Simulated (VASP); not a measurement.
# TiSn (P1) in VASP: relaxation of cell and atoms with PBE

Aim: the relaxation of cell and atoms of TiSn with PBE.

Everything below comes from runs of VASP 6.6.1. Logs are shortened: lines on timing, memory, paths and dates and some standing lists are left out, and cuts for length are marked.

## 1. Starting point

The typed cell holds 8 atoms: a = 6.355 Å, b = 6.299 Å, c = 4.518 Å, α = 89.70°, β = 89.43°, γ = 121.28°.

The cell was built by a generator and needn't be a form met in nature.

## 2. Relaxation of cell and atoms, PBE

File INCAR:

```
SYSTEM = TiSn
PREC = Normal ; ENCUT = 520
EDIFF = 1E-5 ; ISMEAR = 0
SIGMA = 0.15 ; LREAL = Auto
LASPH = .TRUE. ; NELM = 80
ALGO = Fast ; ISIF = 3
LWAVE = .FALSE. ; LCHARG = .FALSE.
GGA = PE ; IBRION = 2
NSW = 110 ; EDIFFG = -0.03
ISYM = 0 ; KPAR = 4
```

File KPOINTS:

```
regular mesh
0
G
  4 4 5
  0 0 0
```

File POSCAR:

```
TiSn
1.0
    6.3550016500     -0.0546591100      0.0316096200
   -3.2248359900      5.4113626700      0.0169071900
    0.0230127800      0.0274996000      4.5183496000
Ti Sn
4 4
Direct
    0.0080506200      0.0367678000      0.0033044400
    0.0240542600      0.4995566900      0.9767766300
    0.5267197300      0.0341686600      0.9919798700
    0.5171513000      0.5024203400      0.9406331200
    0.3348329000      0.1951769100      0.4876327000
    0.3345076500      0.6808343900      0.4723407600
    0.7826370800      0.1537374200      0.4304040100
    0.8533218700      0.6568447000      0.5182406700
```

Potentials or basis: VASP PAW PBE potentials, release 64 (Ti_sv, Sn_d).

Run with:

```sh
cat potpaw_PBE.64/Ti_sv/POTCAR potpaw_PBE.64/Sn_d/POTCAR > POTCAR
mpirun -np 4 vasp_std > vasp.out
```

OUTCAR:

```text
SYSTEM = TiSn
   PREC = Normal
   ENCUT = 520
   EDIFF = 1E-5
   ISMEAR = 0
   LREAL = Auto
   LASPH = .TRUE.
   NELM = 80
   ISIF = 3
   GGA = PE
   IBRION = 2
   NSW = 110
   EDIFFG = -0.03
   ISYM = 0

 ion  position               nearest neighbor table
   1  0.008  0.037  0.003-   7 2.72   5 2.84   2 2.87   5 2.91   8 3.03   8 3.09   7 3.23
   2  0.024  0.500  0.977-   8 2.76   7 2.78   6 2.82   6 2.83   1 2.87   8 3.04   7 3.14
   3  0.527  0.034  0.992-   7 2.44   6 2.87   7 2.88   5 2.96   5 3.00   6 3.04
   4  0.517  0.502  0.941-   8 2.63   5 2.65   6 2.91   5 2.96   6 3.12   8 3.21
   5  0.335  0.195  0.488-   4 2.65   1 2.84   1 2.91   4 2.96   3 2.96   7 3.00   3 3.00   6 3.06
                             8 3.07   8 3.18   6 3.24   7 3.39
   6  0.335  0.681  0.472-   2 2.82   2 2.83   7 2.86   3 2.87   4 2.91   8 2.99   3 3.04   5 3.06
                             4 3.12   5 3.24   7 3.36   8 3.39
   7  0.783  0.154  0.430-   3 2.44   1 2.72   2 2.78   6 2.86   3 2.88   8 2.99   5 3.00   2 3.14
                             1 3.23   6 3.36   5 3.39   8 3.41
   8  0.853  0.657  0.518-   4 2.63   2 2.76   6 2.99   7 2.99   1 3.03   2 3.04   5 3.07   1 3.09
                             5 3.18   4 3.21   6 3.39   7 3.41

IMPORTANT INFORMATION: All symmetrisations will be switched off!
NOSYMM: (Re-)initialisation of all symmetry stuff for point group C_1.

----------------------------------------------------------------------------------------

                                     Primitive cell

  volume of cell :     154.5764

  direct lattice vectors                    reciprocal lattice vectors
     6.355001650 -0.054659110  0.031609620     0.158174012  0.094266195 -0.001379332
    -3.224835990  5.411362670  0.016907190     0.001603338  0.185755385 -0.001138711
     0.023012780  0.027499600  4.518349600    -0.001112559 -0.001354548  0.221333660

  length of vectors
     6.355315315  6.299420526  4.518491886     0.184138633  0.185765794  0.221340601

  position of ions in fractional coordinates (direct lattice)
     0.008050620  0.036767800  0.003304440
     0.024054260  0.499556690  0.976776630
     0.526719730  0.034168660  0.991979870
     0.517151300  0.502420340  0.940633120
     0.334832900  0.195176910  0.487632700
     0.334507650  0.680834390  0.472340760
     0.782637080  0.153737420  0.430404010
     0.853321870  0.656844700  0.518240670

  ion indices of the primitive-cell ions
   primitive index   ion index
                 1           1
                 2           2
                 3           3
                 4           4
                 5           5
                 6           6
                 7           7
                 8           8

----------------------------------------------------------------------------------------

 KPOINTS: regular mesh

Automatic generation of k-mesh.
 Grid dimensions read from file:
 generate k-points for:    4    4    5

 Generating k-lattice:

  Cartesian coordinates                     Fractional coordinates (reciprocal lattice)
     0.039543503  0.023566549 -0.000344833     0.250000000  0.000000000  0.000000000
     0.000400835  0.046438846 -0.000284678     0.000000000  0.250000000 -0.000000000
    -0.000222512 -0.000270910  0.044266732     0.000000000  0.000000000  0.200000000

  Length of vectors
     0.046034658  0.046441449  0.044268120

  Shift w.r.t. Gamma in fractional coordinates (k-lattice)
     0.000000000  0.000000000  0.000000000

 Subroutine IBZKPT returns following result:
 ===========================================

 Found     42 irreducible k-points:

 Following reciprocal coordinates:
            Coordinates               Weight
  0.000000  0.000000  0.000000      1.000000
  0.250000 -0.000000  0.000000      2.000000
  0.500000 -0.000000  0.000000      1.000000
[... 46 lines left out ...]
   ISIF   =      3    stress and relaxation
   ISYM   =      0    0-nonsym 1-usesym 2-fastsym
   POTIM  = 0.5000    time-step for ionic-motion
   TEBEG  =    0.0;   TEEND  =   0.0 temperature during run
   PSTRESS=    0.0 pullay stress
   NELECT =     104.0000    total number of electrons
   NUPDOWN=      -1.0000    fix difference up-down
   EMIN   =  10.00;   EMAX   =-10.00  energy-range for DOS
   EFERMI =   0.00;   METHOD = LEGACY
   ISMEAR =     0;   SIGMA  =   0.15  broadening in eV -4-tet -1-fermi 0-gaus
   EFERMI_NEDOS =   21; number of points for ismear=-14 and -15
   IALGO  =     68    algorithm
   IMIX   =      4    mixing-type and parameters
     AMIX     =   0.40;   BMIX     =  1.00
     AMIX_MAG =   1.60;   BMIX_MAG =  1.00
  volume/ion in A,a.u.               =      19.32       130.39
  Fermi-wavevector in a.u.,A,eV,Ry     =   1.434514  2.710839 27.998499  2.057832
  Thomas-Fermi vector in A             =   2.553914
   LORBIT       =      0    0 simple, 1 ext, 2 COOP (PROOUT), +10 PAW based schemes
   GGA     = PE    functional components
   LHFCALC =     F    Hartree Fock is set to
   AEXX    =    0.0000 exact exchange contribution
   IVDW    =     0    specifies the selected vdW correction
   LEPSILON=     F    determine dielectric tensor
   LRPA    =     F    only Hartree local field effects (RPA)
 conjugate gradient relaxation of ions
 non-spin polarized calculation
 RMM-DIIS sequential band-by-band and
 Gauss-broadening in eV      SIGMA  =   0.15
  energy-cutoff  :      520.00
  volume of cell :      154.58
 maximum number of plane-waves:      4199
   NGX = 23   NGY = 23   NGZ = 17

--------------------------------------- Ionic step        1  -------------------------------------------

 number of electron     104.0000026 magnetization

 Free energy of the ion-electron system (eV)
  ---------------------------------------------------
  entropy T*S    EENTRO =        -0.08371460
  ext. energy  EPLUGINS =         0.00000000
  ---------------------------------------------------
  free energy    TOTEN  =       -46.72599915 eV

  energy without entropy =      -46.64228455  energy(sigma->0) =      -46.68414185

------------------------ aborting loop because EDIFF is reached ----------------------------------------

  FORCE on cell =-STRESS in cart. coord.  units (eV):
  Direction    XX          YY          ZZ          XY          YZ          ZX
  --------------------------------------------------------------------------------------
  -------------------------------------------------------------------------------------
  Total        7.0968696      7.3924717     11.4257736      2.2091025      0.5285462      0.1886116
  in kB       73.5587476     76.6226498    118.4276506     22.8972525      5.4783590      1.9549510
  external PRESSURE =      89.5363493 kB  Pullay stress =       0.0000000 kB
[... 29 lines left out ...]
--------------------------------------- Ionic step        2  -------------------------------------------

 number of electron     103.9999985 magnetization

------------------------ aborting loop EDIFF was not reached (unconverged)  ----------------------------

  FORCE on cell =-STRESS in cart. coord.  units (eV):
  Direction    XX          YY          ZZ          XY          YZ          ZX
  --------------------------------------------------------------------------------------
  -------------------------------------------------------------------------------------
  Total       -8.9606975     -7.6454461    -10.8163100     -0.4033194     -0.6925643     -0.7084471
  in kB      -79.7822096    -68.0717748    -96.3037876     -3.5909829     -6.1662959     -6.3077097
  external PRESSURE =     -81.3859240 kB  Pullay stress =       0.0000000 kB
[... 29 lines left out ...]
--------------------------------------- Ionic step        3  -------------------------------------------

 number of electron     103.9999983 magnetization

------------------------ aborting loop EDIFF was not reached (unconverged)  ----------------------------

  FORCE on cell =-STRESS in cart. coord.  units (eV):
  Direction    XX          YY          ZZ          XY          YZ          ZX
  --------------------------------------------------------------------------------------
  -------------------------------------------------------------------------------------
  Total       -4.4620406     -3.2504818     -4.8212987      0.2928940     -0.5706050     -0.6621274
  in kB      -41.9439948    -30.5551217    -45.3210862      2.7532574     -5.3637915     -6.2241184
  external PRESSURE =     -39.2734009 kB  Pullay stress =       0.0000000 kB
[... 23 lines left out ...]
  FREE ENERGIE OF THE ION-ELECTRON SYSTEM (eV)
  ---------------------------------------------------
  free  energy   TOTEN  =       -47.9146190727 eV

  energy  without entropy=      -47.8329009327  energy(sigma->0) =      -47.87376000

[... ionic steps 4 to 13 ...]

--------------------------------------- Ionic step       14  -------------------------------------------

 number of electron     104.0000000 magnetization

------------------------ aborting loop because EDIFF is reached ----------------------------------------
[... 79 lines left out ...]
--------------------------------------- Ionic step       16  -------------------------------------------

 number of electron     103.9999989 magnetization

 Free energy of the ion-electron system (eV)
  ---------------------------------------------------
  entropy T*S    EENTRO =        -0.07972674
  ext. energy  EPLUGINS =         0.00000000
  ---------------------------------------------------
  free energy    TOTEN  =       -48.46333199 eV

  energy without entropy =      -48.38360525  energy(sigma->0) =      -48.42346862

 E-fermi :   9.4375     XC(G=0): -11.3573

 val. band max:        9.4090956726   @ k =   0.2500  -0.0000   0.4000
 cond. band min:       9.4815241180   @ k =   0.0000   0.5000   0.2000
 fundamental gap:      0.0724284454
 Fermi energy:         9.4375496975

 k-point     1 :       0.0000    0.0000    0.0000
  band No.  band energies     occupation
      1     -47.5633      2.00000
      2     -47.5360      2.00000
      3     -47.5357      2.00000
      4     -47.5346      2.00000
      5     -23.9365      2.00000
      6     -23.9050      2.00000
[... 1549 lines left out ...]
     61      11.3529      0.00000
     62      11.5047      0.00000

 [... further k-points ...]

------------------------ aborting loop because EDIFF is reached ----------------------------------------

  FORCE on cell =-STRESS in cart. coord.  units (eV):
  Direction    XX          YY          ZZ          XY          YZ          ZX
  --------------------------------------------------------------------------------------
  -------------------------------------------------------------------------------------
  Total        0.1397312      0.1140620      0.1505066      0.0283303      0.0408439      0.0002709
  in kB        1.3959457      1.1395049      1.5035941      0.2830261      0.4080394      0.0027068
  external PRESSURE =       1.3463482 kB  Pullay stress =       0.0000000 kB
[... 23 lines left out ...]
  FREE ENERGIE OF THE ION-ELECTRON SYSTEM (eV)
  ---------------------------------------------------
  free  energy   TOTEN  =       -48.4633319904 eV

  energy  without entropy=      -48.3836052518  energy(sigma->0) =      -48.42346862

 reached required accuracy - stopping structural energy minimisation
```

It took 51 min on 4 MPI ranks of Intel Xeon Platinum 8259CL at 2.50GHz (Skylake/Cascade Lake), shared host; peak memory 0.37 GiB.

Results:

```
Free energy                            : -48.4633 eV
Relaxed volume                         : 20.05 Å³/atom
Relaxed cell                           : a = 6.335 Å, b = 6.344 Å, c = 4.609 Å, α = 90.08°, β = 90.00°, γ = 120.03°
Space group after relaxing (to 0.05 Å) : P-6m2 (No. 187)
Energy gained by relaxing              : 217.2 meV/atom
Ionic steps                            : 16
Pressure after relaxing                : 0.1 GPa
Largest force after relaxing           : 0.026 eV/Å
Band gap on the k mesh                 : none (metal or under the smearing width)
```

Forces in eV/Å, atoms in the order of the input:
```
Ti   0.002  0.025 -0.008
Ti   0.008 -0.009  0.000
Ti   0.007  0.011  0.000
Ti  -0.005  0.001 -0.010
Sn   0.015 -0.015  0.004
Sn  -0.009 -0.012  0.020
Sn  -0.008  0.008 -0.002
Sn  -0.010 -0.009 -0.005
```

The path:
| step | energy change (eV) | largest force (eV/Å) | pressure (GPa) | volume (Å³) |
| --- | --- | --- | --- | --- |
| 1 | 0.0000 | 4.6465 | 8.95 | 154.58 |
| 2 | -0.9173 | 0.6360 | -8.14 | 179.95 |
| 3 | -1.1886 | 1.1659 | -3.93 | 170.44 |
| 4 | -1.5228 | 0.7486 | -0.22 | 162.11 |
| 5 | -1.5541 | 0.6599 | 1.69 | 158.85 |
| 6 | -1.6417 | 0.4558 | 0.25 | 160.74 |
| 7 | -1.6534 | 0.4694 | -0.41 | 161.71 |
| 8 | -1.6973 | 0.2946 | -0.09 | 160.93 |
| 9 | -1.7181 | 0.2114 | 0.50 | 159.89 |
| 10 | -1.7267 | 0.1294 | -0.58 | 161.59 |
| 11 | -1.7268 | 0.1435 | -0.51 | 161.51 |
| 12 | -1.7342 | 0.1027 | 0.02 | 160.55 |
| 13 | -1.7346 | 0.1037 | 0.18 | 160.26 |
| 14 | -1.7367 | 0.0581 | -0.06 | 160.68 |
| 15 | -1.7368 | 0.0461 | -0.11 | 160.76 |
| 16 | -1.7373 | 0.0263 | 0.13 | 160.37 |

Final structure:
```
CELL_PARAMETERS angstrom
6.33488 -0.00318 -0.00038
-3.17240 5.49415 -0.00412
0.00006 -0.00375 4.60917
ATOMIC_POSITIONS crystal
Ti 0.00495 0.01005 0.97776
Ti 0.00590 0.51180 0.97770
Ti 0.50456 0.01096 0.97749
Ti 0.50627 0.51159 0.97794
Sn 0.33892 0.17954 0.47762
Sn 0.34067 0.67927 0.47719
Sn 0.83916 0.17802 0.47782
Sn 0.84085 0.67829 0.47780
```

Levels at points of the mesh, in eV from the Fermi level:
| k point | band 50 | band 51 | band 52 | band 53 | band 54 | band 55 |
| --- | --- | --- | --- | --- | --- | --- |
| (0.00, 0.00, 0.00) | -0.87 | -0.87 | 0.70 | 0.72 | 1.29 | 1.30 |
| (0.50, 0.00, 0.00) | -1.14 | -0.52 | -0.52 | 0.53 | 0.54 | 1.14 |
| (0.00, 0.50, 0.00) | -1.14 | -0.54 | -0.52 | 0.53 | 0.54 | 1.14 |
| (0.50, 0.50, 0.00) | -1.14 | -0.54 | -0.52 | 0.53 | 0.54 | 1.14 |

The «fundamental gap» in VASP's log is the distance between the sampled levels on either side of the Fermi energy, which even a metal has on a finite mesh.

Follow-up:

There is a warning in the output of the VASP run above:

```
You have a (more or less) 'small supercell' and for smaller cells
it is recommended to use the reciprocal-space projection scheme!
The real-space optimization is not efficient for small cells and it
is also less accurate ...
Therefore, set LREAL=.FALSE. in the INCAR file.
```

LREAL = Auto evaluates the projectors on a real-space grid. That approximation is meant to save time in large cells, and LREAL = .FALSE. avoids its error.

So the calculation was run again with this line in the INCAR, all else as before:

```
LREAL = .FALSE.
```

The warning no longer appears.

|  | first run | second run |
| --- | --- | --- |
| energy per atom, σ → 0 (eV) | -6.0529 | -6.0521 |
| relaxed volume per atom (Å³) | 20.05 | 20.07 |
| relaxed length of the first cell vector (Å) | 6.335 | 6.338 |
| relaxed length of the second cell vector (Å) | 6.344 | 6.343 |
| relaxed length of the third cell vector (Å) | 4.609 | 4.612 |

Here the values hardly move, which could only be known by checking.

Both runs used VASP 6.6.1, the later one in a build with local bug fixes. The second took 112 min on one core of an Intel Xeon 6975P-C, on a shared host.
